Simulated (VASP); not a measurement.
# NaPr3 (Pm-3m) in VASP: a series of runs

One crystal, NaPr3, is run at these levels: PBE, PBEsol; tasks: single point, relaxation of cell and atoms.

Everything below comes from runs of VASP 6.6.1. Logs are shortened: lines on timing, memory, paths and dates and some standing lists are left out, and cuts for length are marked.

## (1) The structure

Symmetry: Pm-3m, No. 221, cubic system. The conventional cell has a = 5.206 Å, b = 5.206 Å, c = 5.206 Å, α = 90.00°, β = 90.00°, γ = 90.00°. Around Pr (site symmetry 4/mmm) lie 8 Pr at 3.68 Å and 4 Na at 3.68 Å. Na (site symmetry m-3m) is surrounded by 12 Pr at 3.68 Å.

The cell comes from a database or a generator and needn't be the stable form of this composition.

## (2) Single point, PBE, collinear spin, ferromagnetic start

File run.py:

```python
from ase.calculators.vasp import Vasp
from ase.dft.bandgap import bandgap
from ase.io import read

atoms = read('POSCAR')
atoms.set_initial_magnetic_moments([2.0, 2.0, 2.0, 0.0])
calc = Vasp(
    directory='calc',
    xc='lda',
    pp='PBE',
    setups='minimal',
    prec='Accurate',
    encut=500,
    ediff=1e-06,
    ismear=0,
    sigma=0.05,
    lreal=False,
    lasph=True,
    nelm=150,
    algo='Normal',
    isif=2,
    lwave=False,
    lcharg=False,
    ispin=2,
    lorbit=11,
    lmaxmix=6,
    kpts=[5, 5, 5],
    gamma=True,
)
atoms.calc = calc

print('energy (eV):', atoms.get_potential_energy())
print('free energy (eV):', atoms.get_potential_energy(force_consistent=True))
print('forces (eV/A):')
print(atoms.get_forces())
print('stress (eV/A^3, Voigt):', atoms.get_stress())
print('Fermi level (eV):', calc.get_fermi_level())
print('moment (muB):', atoms.get_magnetic_moment())
print('site moments (muB):', atoms.get_magnetic_moments())
gap, top, bottom = bandgap(calc)
print('band gap (eV):', gap, 'from (spin, k, band)', top, 'to', bottom)
```

File POSCAR:

```
NaPr3
1.0
    5.2056350000      0.0000000000      0.0000000000
    0.0000000000      5.2056350000      0.0000000000
    0.0000000000      0.0000000000      5.2056350000
Pr Na
3 1
Direct
    0.5000000000      0.5000000000      0.0000000000
    0.0000000000      0.5000000000      0.5000000000
    0.5000000000      0.0000000000      0.5000000000
    0.0000000000      0.0000000000      0.0000000000
```

Potentials or basis: VASP PAW PBE potentials, release 64 (Pr, Na).

On the command line:

```sh
$ python run.py
```

Standard output:

```text
<dir> UserWarning: XC is set to LDA, but PP is set to PBE.
 Please check that this is really what you intended!

  warnings.warn("XC is set to LDA, but PP is set to "
energy (eV): -17.01779237
free energy (eV): -17.0324828
forces (eV/A):
[[0. 0. 0.]
 [0. 0. 0.]
 [0. 0. 0.]
 [0. 0. 0.]]
stress (eV/A^3, Voigt): [-0.00072448 -0.00072448 -0.00072448  0.          0.         -0.        ]
Fermi level (eV): 4.58902841
moment (muB): 9.0671933
site moments (muB): [2.357e+00 2.357e+00 2.357e+00 2.000e-03]
band gap (eV): 0.0 from (spin, k, band) (None, None, None) to (None, None, None)
```

OUTCAR:

```text
ENCUT = 500.000000
   EDIFF = 1.00e-06
   PREC = Accurate
   ISIF = 2
   ISMEAR = 0
   ISPIN = 2
   LORBIT = 11
   NELM = 150
   LASPH = .TRUE.
   LREAL = .FALSE.

 ion  position               nearest neighbor table
   1  0.500  0.500  0.000-   4 3.68   4 3.68   4 3.68   4 3.68
   2  0.000  0.500  0.500-   4 3.68   4 3.68   4 3.68   4 3.68
   3  0.500  0.000  0.500-   4 3.68   4 3.68   4 3.68   4 3.68
   4  0.000  0.000  0.000-   1 3.68   2 3.68   3 3.68   2 3.68   3 3.68   1 3.68   2 3.68   2 3.68
                             1 3.68   3 3.68   3 3.68   1 3.68

  LATTYP: Found a simple cubic cell.
 ALAT       =     5.2056350000

  Lattice vectors:

 A1 = (   5.2056350000,   0.0000000000,   0.0000000000)
 A2 = (   0.0000000000,   5.2056350000,   0.0000000000)
 A3 = (   0.0000000000,   0.0000000000,   5.2056350000)

Analysis of symmetry for initial positions (statically):
=====================================================================
 Subroutine PRICEL returns:
 Original cell was already a primitive cell.

 Routine SETGRP: Setting up the symmetry group for a
 simple cubic supercell.

 Subroutine GETGRP returns: Found 48 space group operations
 (whereof 48 operations were pure point group operations)
 out of a pool of 48 trial point group operations.

The static configuration has the point symmetry O_h .

Analysis of symmetry for dynamics (positions and initial velocities):
=====================================================================
 Subroutine PRICEL returns:
 Original cell was already a primitive cell.

 Routine SETGRP: Setting up the symmetry group for a
 simple cubic supercell.

 Subroutine GETGRP returns: Found 48 space group operations
 (whereof 48 operations were pure point group operations)
 out of a pool of 48 trial point group operations.

The dynamic configuration has the point symmetry O_h .

Analysis of structural, dynamic, and magnetic symmetry:
=====================================================================
 Subroutine PRICEL returns:
 Original cell was already a primitive cell.

 Routine SETGRP: Setting up the symmetry group for a
 simple cubic supercell.

 Subroutine GETGRP returns: Found 48 space group operations
 (whereof 48 operations were pure point group operations)
 out of a pool of 48 trial point group operations.

The overall configuration has the point symmetry O_h .

 Subroutine INISYM returns: Found 48 space group operations
 (whereof 48 operations are pure point group operations),
 and found     1 'primitive' translations

----------------------------------------------------------------------------------------

                                     Primitive cell

  volume of cell :     141.0656

  direct lattice vectors                    reciprocal lattice vectors
     5.205635000  0.000000000  0.000000000     0.192099523  0.000000000  0.000000000
     0.000000000  5.205635000  0.000000000     0.000000000  0.192099523  0.000000000
     0.000000000  0.000000000  5.205635000     0.000000000  0.000000000  0.192099523

  length of vectors
     5.205635000  5.205635000  5.205635000     0.192099523  0.192099523  0.192099523

  position of ions in fractional coordinates (direct lattice)
     0.500000000  0.500000000  0.000000000
     0.000000000  0.500000000  0.500000000
     0.500000000  0.000000000  0.500000000
     0.000000000  0.000000000  0.000000000

  ion indices of the primitive-cell ions
   primitive index   ion index
                 1           1
                 2           2
                 3           3
                 4           4

[... 35 lines left out ...]
  0.400000  0.200000  0.200000     24.000000
  0.400000  0.400000  0.200000     24.000000
  0.400000  0.400000  0.400000      8.000000
   k-points           NKPTS =     10   k-points in BZ     NKDIM =     10   number of bands    NBANDS=     27
   number of dos      NEDOS =    301   number of ions     NIONS =      4
   total plane-waves  NPLWV =  64000
   dimension x,y,z NGX =    40 NGY =   40 NGZ =   40
   dimension x,y,z NGXF=    80 NGYF=   80 NGZF=   80
   ions per type =               3   1
   NGX,Y,Z   is equivalent  to a cutoff of  12.77, 12.77, 12.77 a.u.
   NGXF,Y,Z  is equivalent  to a cutoff of  25.55, 25.55, 25.55 a.u.
 SYSTEM =  unknown system
   PREC   = accura    normal or accurate (medium, high low for compatibility)
   ISTART =      0    job   : 0-new  1-cont  2-samecut
   ICHARG =      2    charge: 1-file 2-atom 10-const
   ISPIN  =      2    spin polarized calculation?
   LNONCOLLINEAR =      F non collinear calculations
   LSORBIT =      F    spin-orbit coupling
   LASPH  =      T    aspherical Exc in radial PAW
   ENCUT  =  500.0 eV  36.75 Ry    6.06 a.u.   9.49  9.49  9.49*2*pi/ulx,y,z
   NELM   =    150;   NELMIN=  2; NELMDL= -5     # of ELM steps
   EDIFF  = 0.1E-05   stopping-criterion for ELM
   LREAL  =      F    real-space projection
   EDIFFG = 0.1E-04   stopping-criterion for IOM
   NSW    =      0    number of steps for IOM
   IBRION =     -1    ionic relax: 0-MD 1-quasi-New 2-CG
   NFREE  =      0    steps in history (QN), initial steepest desc. (CG)
   ISIF   =      2    stress and relaxation
   ISYM   =      2    0-nonsym 1-usesym 2-fastsym
   POTIM  = 0.5000    time-step for ionic-motion
   TEBEG  =    0.0;   TEEND  =   0.0 temperature during run
   PSTRESS=    0.0 pullay stress
   NELECT =      40.0000    total number of electrons
   NUPDOWN=      -1.0000    fix difference up-down
   EMIN   =  10.00;   EMAX   =-10.00  energy-range for DOS
   EFERMI =   0.00;   METHOD = LEGACY
   ISMEAR =     0;   SIGMA  =   0.05  broadening in eV -4-tet -1-fermi 0-gaus
   EFERMI_NEDOS =   21; number of points for ismear=-14 and -15
   IALGO  =     38    algorithm
   IMIX   =      4    mixing-type and parameters
     AMIX     =   0.40;   BMIX     =  1.00
     AMIX_MAG =   1.60;   BMIX_MAG =  1.00
  volume/ion in A,a.u.               =      35.27       237.99
  Fermi-wavevector in a.u.,A,eV,Ry     =   1.075526  2.032450 15.738638  1.156757
  Thomas-Fermi vector in A             =   2.211385
   LORBIT       =     11    0 simple, 1 ext, 2 COOP (PROOUT), +10 PAW based schemes
   GGA     = PE    functional components
   LHFCALC =     F    Hartree Fock is set to
   AEXX    =    0.0000 exact exchange contribution
   IVDW    =     0    specifies the selected vdW correction
   LEPSILON=     F    determine dielectric tensor
   LRPA    =     F    only Hartree local field effects (RPA)
 spin polarized calculation
 Gauss-broadening in eV      SIGMA  =   0.05
  energy-cutoff  :      500.00
  volume of cell :      141.07
 maximum number of plane-waves:      3695
 NGX is ok and might be reduce to    40
   NGX = 19   NGY = 19   NGZ = 19

 number of electron      39.9999986 magnetization       9.0671933

 Free energy of the ion-electron system (eV)
  ---------------------------------------------------
  entropy T*S    EENTRO =        -0.02938086
  ext. energy  EPLUGINS =         0.00000000
  ---------------------------------------------------
  free energy    TOTEN  =       -17.03248280 eV

  energy without entropy =      -17.00310194  energy(sigma->0) =      -17.01779237

 E-fermi :   4.5890     XC(G=0):  -9.0301

 val. band max:        4.5860603798   @ k =   0.2000   0.2000   0.0000
 cond. band min:       4.6017065278   @ k =   0.2000   0.2000   0.2000
 fundamental gap:      0.0156461481
 Fermi energy:         4.5890284140

 spin component 1

 k-point     1 :       0.0000    0.0000    0.0000
  band No.  band energies     occupation
      1     -31.5522      1.00000
      2     -31.3996      1.00000
      3     -31.3996      1.00000
      4     -13.9692      1.00000
      5     -13.9692      1.00000
      6     -13.9692      1.00000
[... 289 lines left out ...]
     26       4.7422      0.00001
     27       5.0390      0.00000
 Fermi energy:         4.5890284140

 spin component 2

 k-point     1 :       0.0000    0.0000    0.0000
  band No.  band energies     occupation
      1     -30.3880      1.00000
      2     -30.2291      1.00000
      3     -30.2290      1.00000
      4     -13.0290      1.00000
      5     -13.0290      1.00000
      6     -13.0290      1.00000
[... 289 lines left out ...]
     26       6.2562      0.00000
     27       6.2976      0.00000

------------------------ aborting loop because EDIFF is reached ----------------------------------------

  FORCE on cell =-STRESS in cart. coord.  units (eV):
  Direction    XX          YY          ZZ          XY          YZ          ZX
  --------------------------------------------------------------------------------------
  -------------------------------------------------------------------------------------
  Total        0.1021994      0.1021994      0.1021994      0.0000000      0.0000000     -0.0000000
  in kB        1.1607475      1.1607475      1.1607475      0.0000000      0.0000000     -0.0000000
  external PRESSURE =       1.1607475 kB  Pullay stress =       0.0000000 kB

 VOLUME and BASIS-vectors are now :
 -----------------------------------------------------------------------------
  energy-cutoff  :      500.00
  volume of cell :      141.07
      direct lattice vectors                 reciprocal lattice vectors
     5.205635000  0.000000000  0.000000000     0.192099523  0.000000000  0.000000000
     0.000000000  5.205635000  0.000000000     0.000000000  0.192099523  0.000000000
     0.000000000  0.000000000  5.205635000     0.000000000  0.000000000  0.192099523

 POSITION                                       TOTAL-FORCE (eV/Angst)
 -----------------------------------------------------------------------------------
      2.60282      2.60282      0.00000         0.000000      0.000000      0.000000
      0.00000      2.60282      2.60282         0.000000      0.000000      0.000000
      2.60282      0.00000      2.60282         0.000000      0.000000      0.000000
      0.00000      0.00000      0.00000         0.000000      0.000000      0.000000
 -----------------------------------------------------------------------------------
    total drift:                                0.000000     -0.000000     -0.000000

  FREE ENERGIE OF THE ION-ELECTRON SYSTEM (eV)
  ---------------------------------------------------
  free  energy   TOTEN  =       -17.0324828019 eV

  energy  without entropy=      -17.0031019450  energy(sigma->0) =      -17.01779237

 total charge

# of ion       s       p       d       f       tot
--------------------------------------------------
    1        1.997   5.293   0.518   2.222  10.030
    2        1.997   5.293   0.518   2.222  10.030
    3        1.997   5.293   0.518   2.222  10.030
    4        0.131   0.047   0.000   0.000   0.178
--------------------------------------------------
tot          6.123  15.925   1.555   6.665  30.268

 magnetization (x)

# of ion       s       p       d       f       tot
--------------------------------------------------
    1       -0.009  -0.028   0.199   2.196   2.357
    2       -0.009  -0.028   0.199   2.196   2.357
    3       -0.009  -0.028   0.199   2.196   2.357
    4       -0.005   0.007   0.000   0.000   0.002
--------------------------------------------------
tot         -0.033  -0.077   0.596   6.587   7.073
```

INCAR:

```text
ENCUT = 500.000000
SIGMA = 0.050000
EDIFF = 1.00e-06
ALGO = Normal
PREC = Accurate
ISIF = 2
ISMEAR = 0
ISPIN = 2
LMAXMIX = 6
LORBIT = 11
NELM = 150
LASPH = .TRUE.
LCHARG = .FALSE.
LWAVE = .FALSE.
LREAL = .FALSE.
MAGMOM = 3*2.0000 1*0.0000
```

Wall time 6 min (1 thread of Intel Xeon 6975P-C (Granite Rapids), shared host); peak memory 0.29 GiB.

What came out:

| Quantity | Value |
| --- | --- |
| Free energy | -17.0325 eV |
| Pressure | 0.1 GPa |
| Net moment | 9.07 μB per cell |
| Site moments | Pr +2.36; Na +0.00 μB |
| Valence electrons inside the program's atomic spheres | Pr 10.03; Na 0.18 |

Levels at points of the mesh, in eV from the Fermi level:
Spin up:
```
           k point  band 23  band 24  band 25  band 26  band 27
(0.00, 0.00, 0.00)    -0.24    -0.06    -0.06    -0.05    -0.03
```
Spin down:
```csv
k point,band 14,band 15,band 16,band 17,band 18,band 19
"(0.00, 0.00, 0.00)",-1.71,-0.50,-0.50,0.04,0.04,0.04
```

Caveat: ASE's xc='lda' writes no GGA tag, so the PBE potentials set the functional and the run is PBE; the magnetic or orbital state may not be the lowest; the bands computed are all filled at some k points, so no gap is given; spin-orbit coupling is left out, which moves the levels of the heavy elements; without U or exact exchange the f levels are misplaced, which can close gaps and shift moments and volumes.

(Continued in part 2 of 2.)

A second look at the settings:

The output of the VASP run above holds a warning:

```
Your highest band is occupied at some k-points! Unless you are
performing a calculation for an insulator or semiconductor, without
unoccupied bands, you have included TOO FEW BANDS!! Please increase
the parameter NBANDS in file INCAR to ensure that the highest band
is unoccupied at all k-points. It is always recommended to include
a few unoccupied bands to accelerate the convergence of
molecular-dynamics runs (even for insulators or semiconductors),
since the presence of unoccupied bands improves wavefunction
prediction and helps to suppress 'band-crossings'.
```

With 27 bands the highest one wasn't always empty. A run without an empty band can't tell whether further states should be occupied, and if they should, its results are off.

So the calculation was run again with this line in the INCAR, all else as before:

```
NBANDS = 38
```

The warning no longer appears.

|  | first run | second run |
| --- | --- | --- |
| energy per atom, σ → 0 (eV) | -4.2544 | -4.2545 |
| pressure (GPa) | 0.12 | 0.69 |
| size of the cell's net moment (μB) | 9.07 | 9.07 |

With the change the pressure rises by 0.57 GPa. As far as this setting goes, the second run's values are the better ones. The other settings and the input cell are as before, and weren't tested.

Both runs used VASP 6.6.1, the later one in a build with local bug fixes that don't change this comparison. The second took 6.2 min on one core of an Intel Xeon Platinum 8375C, on a shared host.
